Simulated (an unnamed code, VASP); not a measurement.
# Cross-check of WSe2 between VASP and the unnamed code, part 2 of 3

Wanted: the spread between two codes on one cell, functional and k mesh. The cell is taken from a series of runs on this material, whose earlier steps may have relaxed, scaled, displaced or heated it; both programs get it as it stands.

VASP 6.6.1 and the unnamed code.

So far: The starting structure; VASP: zone-centre phonons, PBEsol with D3(BJ).

### Step 2. VASP: zone-centre phonons, PBEsol with D3(BJ) (continued)

Level of this step: PBEsol with D3(BJ), no spin polarisation; plane waves and PAW (W, Se) (VASP).

OUTCAR, selected parts (step 2):

```text
ion  position               nearest neighbor table
   1  0.333  0.667  0.176-   4 2.51   4 2.51   4 2.51   5 2.51   5 2.51   5 2.51
   2  0.667  0.333  0.286-   6 2.51   6 2.51   6 2.51   7 2.51   7 2.51   7 2.51
   3  0.333  0.667  0.396-   9 2.51   9 2.51   9 2.51   8 2.51   8 2.51   8 2.51
   4  0.667  0.333  0.146-   1 2.51   1 2.51   1 2.51
   5  0.667  0.333  0.206-   1 2.51   1 2.51   1 2.51
   6  0.333  0.667  0.257-   2 2.51   2 2.51   2 2.51
   7  0.333  0.667  0.316-   2 2.51   2 2.51   2 2.51
   8  0.667  0.333  0.367-   3 2.51   3 2.51   3 2.51
   9  0.667  0.333  0.426-   3 2.51   3 2.51   3 2.51

  LATTYP: Found a hexagonal cell.
 ALAT       =     3.2337920188
 C/A-ratio  =    17.4408255299

 Subroutine GETGRP returns: Found 12 space group operations
 (whereof  6 operations were pure point group operations)

The static configuration has the point symmetry C_3v.
 The point group associated with its full space group is D_3h.

 Found     12 irreducible k-points:

   k-points           NKPTS =     12   k-points in BZ     NKDIM =     12   number of bands    NBANDS=     36

   dimension x,y,z NGX =    28 NGY =   28 NGZ =  480
   dimension x,y,z NGXF=    56 NGYF=   56 NGZF=  960

   ENCUT  =  600.0 eV  44.10 Ry    6.64 a.u.   6.46  6.46112.64*2*pi/ulx,y,z

   NELECT =      54.0000    total number of electrons

 k-points in reciprocal lattice and weights: Automatic mesh
   0.00000000  0.00000000  0.00000000       0.012
   0.11111111  0.00000000  0.00000000       0.074
   0.22222222 -0.00000000  0.00000000       0.074
   0.33333333  0.00000000  0.00000000       0.074
   0.44444444 -0.00000000  0.00000000       0.074
   0.11111111  0.11111111  0.00000000       0.074
   0.22222222  0.11111111  0.00000000       0.148
   0.33333333  0.11111111  0.00000000       0.148
   0.44444444  0.11111111  0.00000000       0.074
   0.22222222  0.22222222  0.00000000       0.074
   0.33333333  0.22222222  0.00000000       0.148
   0.33333333  0.33333333  0.00000000       0.025

 Edisp (eV)   -3.70517

 dipolmoment           0.000000      0.000000      0.000808 electrons x Angstroem

 average (electrostatic) potential at core
       1 -46.8141       2 -46.8103       3 -46.7980       4 -59.6028       5 -59.6409
       6 -59.6345       7 -59.6360       8 -59.6227       9 -59.5865

 E-fermi :  -0.6953

 k-point     1 :       0.0000    0.0000    0.0000
  band No.  band energies     occupation
    ...
     23      -2.6056      2.00000
     24      -2.6056      2.00000
     25      -2.3644      2.00000
     26      -1.4640      2.00000
     27      -1.2120      2.00000
     28       1.5098      0.00000
     29       1.5098      0.00000
     30       1.5441      0.00000
     31       1.5441      0.00000
     32       1.6249      0.00000
    ...

 k-point     2 :       0.1111    0.0000    0.0000
  band No.  band energies     occupation
    ...
     23      -2.7568      2.00000
     24      -2.4905      2.00000
     25      -2.3208      2.00000
     26      -1.6626      2.00000
     27      -1.5541      2.00000
     28       1.0308      0.00000
     29       1.1070      0.00000
     30       1.1947      0.00000
     31       1.2363      0.00000
     32       1.3142      0.00000
    ...

 k-point     3 :       0.2222   -0.0000    0.0000
  band No.  band energies     occupation
    ...
     23      -3.0970      2.00000
     24      -2.7943      2.00000
     25      -2.5280      2.00000
     26      -2.4056      2.00000
     27      -2.3823      2.00000
     28       0.1968      0.00000
     29       0.4804      0.00000
     30       0.8320      0.00000
     31       0.8768      0.00000
     32       1.0519      0.00000
    ...

  FREE ENERGIE OF THE ION-ELECTRON SYSTEM (eV)
  ---------------------------------------------------
  free  energy   TOTEN  =       -73.5822804015 eV

  energy  without entropy=      -73.5822804015  energy(sigma->0) =      -73.58228040

 Eigenvectors and eigenvalues of the dynamical matrix
 ----------------------------------------------------

   1 f  =    9.410555 THz    59.128261 2PiTHz  313.902325 cm-1    38.918911 meV
             X         Y         Z           dx          dy          dz
     -0.000000  1.867031  9.939542    -0.000000   -0.000000   -0.347651
      1.616896  0.933515 16.150000    -0.000000   -0.000000    0.455412
     -0.000000  1.867031 22.360458     0.000000   -0.000000   -0.347651
      1.616896  0.933515  8.258125     0.000000    0.000000    0.265055
      1.616896  0.933515 11.621644     0.000000    0.000000    0.276657
     -0.000000  1.867031 14.469992     0.000000    0.000000   -0.358672
     -0.000000  1.867031 17.830008     0.000000    0.000000   -0.358672
      1.616896  0.933515 20.678356    -0.000000    0.000000    0.276657
      1.616896  0.933515 24.041875    -0.000000    0.000000    0.265055

   2 f  =    9.389224 THz    58.994236 2PiTHz  313.190810 cm-1    38.830694 meV
             X         Y         Z           dx          dy          dz
     -0.000000  1.867031  9.939542    -0.000000   -0.000000   -0.478141
      1.616896  0.933515 16.150000    -0.000000   -0.000000    0.000000
     -0.000000  1.867031 22.360458    -0.000000    0.000000    0.478141
      1.616896  0.933515  8.258125     0.000000    0.000000    0.369288
      1.616896  0.933515 11.621644     0.000000    0.000000    0.367150
     -0.000000  1.867031 14.469992     0.000000    0.000000   -0.014450
     -0.000000  1.867031 17.830008     0.000000    0.000000    0.014450
      1.616896  0.933515 20.678356     0.000000    0.000000   -0.367150
      1.616896  0.933515 24.041875     0.000000   -0.000000   -0.369288

   3 f  =    9.362593 THz    58.826906 2PiTHz  312.302482 cm-1    38.720555 meV
             X         Y         Z           dx          dy          dz
     -0.000000  1.867031  9.939542    -0.000000   -0.000000   -0.328607
      1.616896  0.933515 16.150000    -0.000000   -0.000000   -0.495312
     -0.000000  1.867031 22.360458     0.000000   -0.000000   -0.328607
      1.616896  0.933515  8.258125     0.000000    0.000000    0.257913
      1.616896  0.933515 11.621644     0.000000    0.000000    0.240940
     -0.000000  1.867031 14.469992     0.000000    0.000000    0.380499
     -0.000000  1.867031 17.830008     0.000000    0.000000    0.380499
      1.616896  0.933515 20.678356     0.000000    0.000000    0.240940
      1.616896  0.933515 24.041875     0.000000    0.000000    0.257913

   4 f  =    7.753998 THz    48.719805 2PiTHz  258.645526 cm-1    32.067944 meV
             X         Y         Z           dx          dy          dz
     -0.000000  1.867031  9.939542     0.000000   -0.000000    0.019930
      1.616896  0.933515 16.150000     0.000000   -0.000000   -0.000000
     -0.000000  1.867031 22.360458    -0.000000    0.000000   -0.019930
      1.616896  0.933515  8.258125    -0.000000    0.000000   -0.283564
      1.616896  0.933515 11.621644    -0.000000    0.000000    0.288354
     -0.000000  1.867031 14.469992    -0.000000    0.000000   -0.579695
     -0.000000  1.867031 17.830008    -0.000000    0.000000    0.579695
      1.616896  0.933515 20.678356     0.000000   -0.000000   -0.288354
      1.616896  0.933515 24.041875     0.000000   -0.000000    0.283564

   5 f  =    7.636454 THz    47.981256 2PiTHz  254.724690 cm-1    31.581822 meV
             X         Y         Z           dx          dy          dz
     -0.000000  1.867031  9.939542    -0.000000    0.000000   -0.005960
      1.616896  0.933515 16.150000    -0.000000    0.000000    0.028724
     -0.000000  1.867031 22.360458    -0.000000    0.000000   -0.005960
      1.616896  0.933515  8.258125     0.000000   -0.000000    0.493860
      1.616896  0.933515 11.621644     0.000000   -0.000000   -0.505621
     -0.000000  1.867031 14.469992     0.000000   -0.000000   -0.001034
     -0.000000  1.867031 17.830008     0.000000   -0.000000   -0.001034
      1.616896  0.933515 20.678356     0.000000   -0.000000   -0.505621
      1.616896  0.933515 24.041875     0.000000   -0.000000    0.493860

   6 f  =    7.577898 THz    47.613339 2PiTHz  252.771476 cm-1    31.339655 meV
             X         Y         Z           dx          dy          dz
     -0.000000  1.867031  9.939542     0.000000   -0.000000   -0.006466
      1.616896  0.933515 16.150000     0.000000   -0.000000    0.000000
     -0.000000  1.867031 22.360458    -0.000000    0.000000    0.006466
      1.616896  0.933515  8.258125    -0.000000    0.000000   -0.405169
      1.616896  0.933515 11.621644    -0.000000    0.000000    0.415025
     -0.000000  1.867031 14.469992    -0.000000    0.000000    0.404413
     -0.000000  1.867031 17.830008    -0.000000    0.000000   -0.404413
      1.616896  0.933515 20.678356     0.000000   -0.000000   -0.415025
      1.616896  0.933515 24.041875     0.000000   -0.000000    0.405169

   7 f  =    7.502560 THz    47.139973 2PiTHz  250.258454 cm-1    31.028080 meV
             X         Y         Z           dx          dy          dz
     -0.000000  1.867031  9.939542     0.000000   -0.447104   -0.000000
      1.616896  0.933515 16.150000     0.000000   -0.249186    0.000000
     -0.000000  1.867031 22.360458     0.000000   -0.447104   -0.000000
      1.616896  0.933515  8.258125    -0.000000    0.345136    0.000000
      1.616896  0.933515 11.621644    -0.000000    0.337573   -0.000000
     -0.000000  1.867031 14.469992    -0.000000    0.189675   -0.000000
     -0.000000  1.867031 17.830008    -0.000000    0.189675    0.000000
      1.616896  0.933515 20.678356    -0.000000    0.337573   -0.000000
      1.616896  0.933515 24.041875    -0.000000    0.345136    0.000000

   8 f  =    7.502560 THz    47.139973 2PiTHz  250.258454 cm-1    31.028080 meV
             X         Y         Z           dx          dy          dz
     -0.000000  1.867031  9.939542    -0.447104   -0.000000    0.000000
      1.616896  0.933515 16.150000    -0.249186   -0.000000   -0.000000
     -0.000000  1.867031 22.360458    -0.447104   -0.000000   -0.000000
      1.616896  0.933515  8.258125     0.345136    0.000000   -0.000000
      1.616896  0.933515 11.621644     0.337573    0.000000    0.000000
     -0.000000  1.867031 14.469992     0.189675    0.000000    0.000000
     -0.000000  1.867031 17.830008     0.189675    0.000000   -0.000000
      1.616896  0.933515 20.678356     0.337573    0.000000    0.000000
      1.616896  0.933515 24.041875     0.345136    0.000000   -0.000000

   9 f  =    7.501051 THz    47.130496 2PiTHz  250.208140 cm-1    31.021842 meV
             X         Y         Z           dx          dy          dz
     -0.000000  1.867031  9.939542    -0.000000    0.480178   -0.000000
      1.616896  0.933515 16.150000     0.000000   -0.000000   -0.000000
     -0.000000  1.867031 22.360458     0.000000   -0.480178   -0.000000
      1.616896  0.933515  8.258125     0.000000   -0.370670   -0.000000
      1.616896  0.933515 11.621644     0.000000   -0.363361    0.000000
     -0.000000  1.867031 14.469992    -0.000000    0.001207   -0.000000
     -0.000000  1.867031 17.830008     0.000000   -0.001207    0.000000
      1.616896  0.933515 20.678356    -0.000000    0.363361   -0.000000
      1.616896  0.933515 24.041875    -0.000000    0.370670    0.000000

  10 f  =    7.501051 THz    47.130496 2PiTHz  250.208140 cm-1    31.021842 meV
             X         Y         Z           dx          dy          dz
     -0.000000  1.867031  9.939542    -0.480178   -0.000000    0.000000
      1.616896  0.933515 16.150000    -0.000000   -0.000000    0.000000
     -0.000000  1.867031 22.360458     0.480178    0.000000    0.000000
      1.616896  0.933515  8.258125     0.370670    0.000000    0.000000
      1.616896  0.933515 11.621644     0.363361    0.000000   -0.000000
     -0.000000  1.867031 14.469992    -0.001207   -0.000000   -0.000000
    [... 204 further lines ...]
     -0.000000  1.867031 17.830008    -0.251159    0.116833    0.000000
      1.616896  0.933515 20.678356    -0.251774    0.117119    0.000000
      1.616896  0.933515 24.041875    -0.251906    0.117180    0.000000

 ELASTIC MODULI CONTR FROM IONIC RELAXATION (kBar)
 Direction    XX          YY          ZZ          XY          YZ          ZX
 --------------------------------------------------------------------------------
 XX        -175.4450   -111.5318   -380.8424     -0.0000      0.0000     -0.0000
 YY        -111.5318   -175.4450   -380.8424     -0.0000      0.0000      0.0000
 ZZ        -380.8424   -380.8424  -1063.4596     -0.0000      0.0000     -0.0000
 XY          -0.0000     -0.0000     -0.0000    -31.9566      0.0000      0.0000
 YZ           0.0000      0.0000      0.0000      0.0000   -512.1499      0.0000
 ZX          -0.0000      0.0000     -0.0000     -0.0000      0.0000   -512.1493
 --------------------------------------------------------------------------------

 vacuum level on the upper side and lower side of the slab         3.574         3.558

 total charge
# of ion       s       p       d       tot
------------------------------------------
    1        0.545   0.650   4.268   5.464
    2        0.544   0.645   4.262   5.451
    3        0.545   0.650   4.268   5.464
    4        1.476   2.357   0.073   3.907
    5        1.479   2.352   0.078   3.909
    6        1.479   2.348   0.077   3.905
    7        1.479   2.348   0.077   3.905
    8        1.479   2.352   0.078   3.909
    9        1.476   2.357   0.073   3.907
--------------------------------------------------
tot         10.503  16.060  13.256  39.819

[... 3 further parts left out ...]
```

CONTCAR:

```
WSe2
   1.00000000000000
     3.2337920188000000    0.0000000000000000    0.0000000000000000
    -1.6168960094000000    2.8005460388999999    0.0000000000000000
     0.0000000000000000    0.0000000000000000   56.4000023999999982
  W               Se
     3     6
Direct
     0.3333333332999970    0.6666666667000030    0.1762330095999971
     0.6666666667000030    0.3333333332999970    0.2863475054999967
     0.3333333332999970    0.6666666667000030    0.3964620014999980
     0.6666666667000030    0.3333333332999970    0.1464206567000019
     0.6666666667000030    0.3333333332999970    0.2060575097999973
     0.3333333332999970    0.6666666667000030    0.2562941774645079
     0.3333333332999970    0.6666666667000030    0.3161348762000031
     0.6666666667000030    0.3333333332999970    0.3666375012999978
     0.6666666667000030    0.3333333332999970    0.4262743542999985
```

This run has no spin polarisation, so a moment on W, if there is one, isn't seen. The last energy, forces, stress and levels in OUTCAR belong to the last displaced cell, not to the cell of POSCAR. The PAW data sets were made with PBE, which is usual practice but a small mismatch for other functionals. The data set W keeps the semicore shell frozen, which is cheaper and a little less accurate.

Levels, forces or a CONTCAR printed for this step are those of its last displaced cell, not of the structure at rest.

[end of part 2 of 3]

[Lines on the potential files, build, host, timing and source positions are cut from VASP's logs without a mark.]

[Logs are printed without paths, hosts, clocks, repeated set-up lines and the standing remarks that a program may print on its own settings, such as how far it seeks lower states.]

[Hosts, paths, dates, database ids (printed as entryN), source tags and the programs' standing remarks are cut or masked in the printed files.]

[VASP runs that did not converge can be left out without a line of their own.]
